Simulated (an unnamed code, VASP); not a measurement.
## One calculation of Si5F, two programs

INCAR

```
ALGO = Normal ; EDIFF = 1E-7
EDIFFG = -0.01 ; ENCUT = 600
GGA = PE ; IBRION = 2
ISIF = 3 ; ISMEAR = 0
LASPH = True ; LCHARG = False
LREAL = False ; LWAVE = False
NELM = 100 ; NSW = 100
PREC = Accurate ; SIGMA = 0.1
```

The input KPOINTS:

```
k-points
0
Gamma
  18 18 4
```

Contents of POSCAR:

```
Si5F
1.0
    2.6686075624      0.0000000000      0.0000000000
   -1.3343037812      2.3110819418      0.0000000000
    0.0000000000      0.0000000000     13.2949399516
Si F
5 1
Direct
    0.6666666667      0.3333333333      0.8535489117
    0.3333333333      0.6666666667      0.6760320096
    0.6666666667      0.3333333333      0.5000000000
    0.3333333333      0.6666666667      0.3239679904
    0.6666666667      0.3333333333      0.1464510883
    0.3333333333      0.6666666667      0.0000000000
```

Input for the unnamed code:

```yaml
crystal:
  lattice:
    - [2.6686075624, 0.0, 0.0]
    - [-1.3343037812, 2.3110819418, 0.0]
    - [0.0, 0.0, 13.2949399516]
  atoms:
    - { symbol: Si, position: [0.6666666667, 0.3333333333, 0.8535489117] }
    - { symbol: Si, position: [0.3333333333, 0.6666666667, 0.6760320096] }
    - { symbol: Si, position: [0.6666666667, 0.3333333333, 0.5] }
    - { symbol: Si, position: [0.3333333333, 0.6666666667, 0.3239679904] }
    - { symbol: Si, position: [0.6666666667, 0.3333333333, 0.1464510883] }
    - { symbol: F, position: [0.3333333333, 0.6666666667, 0.0] }
basis:
  ecutwfc: 420
kpoints:
  mp_grid: { grid: [18, 18, 4] }
hamiltonian:
  xc: pbe
scf:
  occupations: { method: gaussian, width: 0.1 }
output:
  forces: true
  stress: true
  eigenvalues: true
relax:
  adjacent_minimum: "off"
  f_tol: 0.01
  max_steps: 80
  cell: { stress_tol: 0.05 }
```

Change from the starting cell: species swapped into the CeMg5 type (P-6m2, No. 187).

Alike in both runs: task relaxation of cell and atoms; functional PBE; k mesh 18 × 18 × 4; occupations gaussian, width 0.1 eV; no spin polarisation.

|  | VASP | unnamed code |
| --- | --- | --- |
| version | VASP 6.6.1 | unnamed code |
| potentials or method | VASP PAW PBE potentials, release 64 (Si, F) | scalar-relativistic, plane waves, PAW |
| plane-wave cutoff (eV) | 600 | 420 |
| valence electrons in the cell | 27 | 27 |

|  | VASP | unnamed code | unnamed code less VASP |
| --- | --- | --- | --- |
| gap on the k mesh at the Fermi level, each at its own relaxed structure (eV) | none | none | - |
| relaxed volume (Å³/atom) | 13.60 | 13.66 | +0.060 |
| relaxed length of the cell vector where the two differ most in proportion (Å) | 13.116 | 13.220 | +0.1040 |

A gap of «none» marks a metal or a gap that the smearing closes.

Noted on VASP's run: too few bands were computed for a metal, which may touch its energy and stress.

How long it took:

- unnamed code: 46 s of wall time on 1 thread of an Intel Xeon Platinum 8488C (Sapphire Rapids), started by `dft run input.yaml --threads 1 --pin off --max-ram 2560MiB --backend cpu --events-out ev --progress --plain --runs-dir out`.

Each run was timed once on a host shared with other jobs, which can slow it. The unnamed code's time covers its whole relaxation, of 4 steps. The unnamed code was a development build.

Refining the calculation:

The output of the VASP run above holds a warning:

```
Your highest band is occupied at some k-points! Unless you are
performing a calculation for an insulator or semiconductor, without
unoccupied bands, you have included TOO FEW BANDS!! Please increase
the parameter NBANDS in file INCAR to ensure that the highest band
is unoccupied at all k-points. It is always recommended to include
a few unoccupied bands to accelerate the convergence of
molecular-dynamics runs (even for insulators or semiconductors),
since the presence of unoccupied bands improves wavefunction
prediction and helps to suppress 'band-crossings'.
```

With 17 bands the highest one wasn't always empty. A run without an empty band can't tell whether further states should be occupied, and if they should, its results are off.

So the calculation was run again with this line in the INCAR, all else as before:

```
NBANDS = 24
```

The warning no longer appears.

|  | first run | second run |
| --- | --- | --- |
| energy per atom, σ → 0 (eV) | -4.7096 | -4.7128 |
| relaxed volume per atom (Å³) | 13.60 | 13.65 |
| relaxed length of the third cell vector (Å) | 13.116 | 13.213 |

With the change the energy per atom falls by 0.0032 eV. As far as this setting goes, the second run's values are the better ones. The other settings and the input cell are as before, and weren't tested.

Both runs used VASP 6.6.1, the later one in a build with local bug fixes that don't change this comparison.
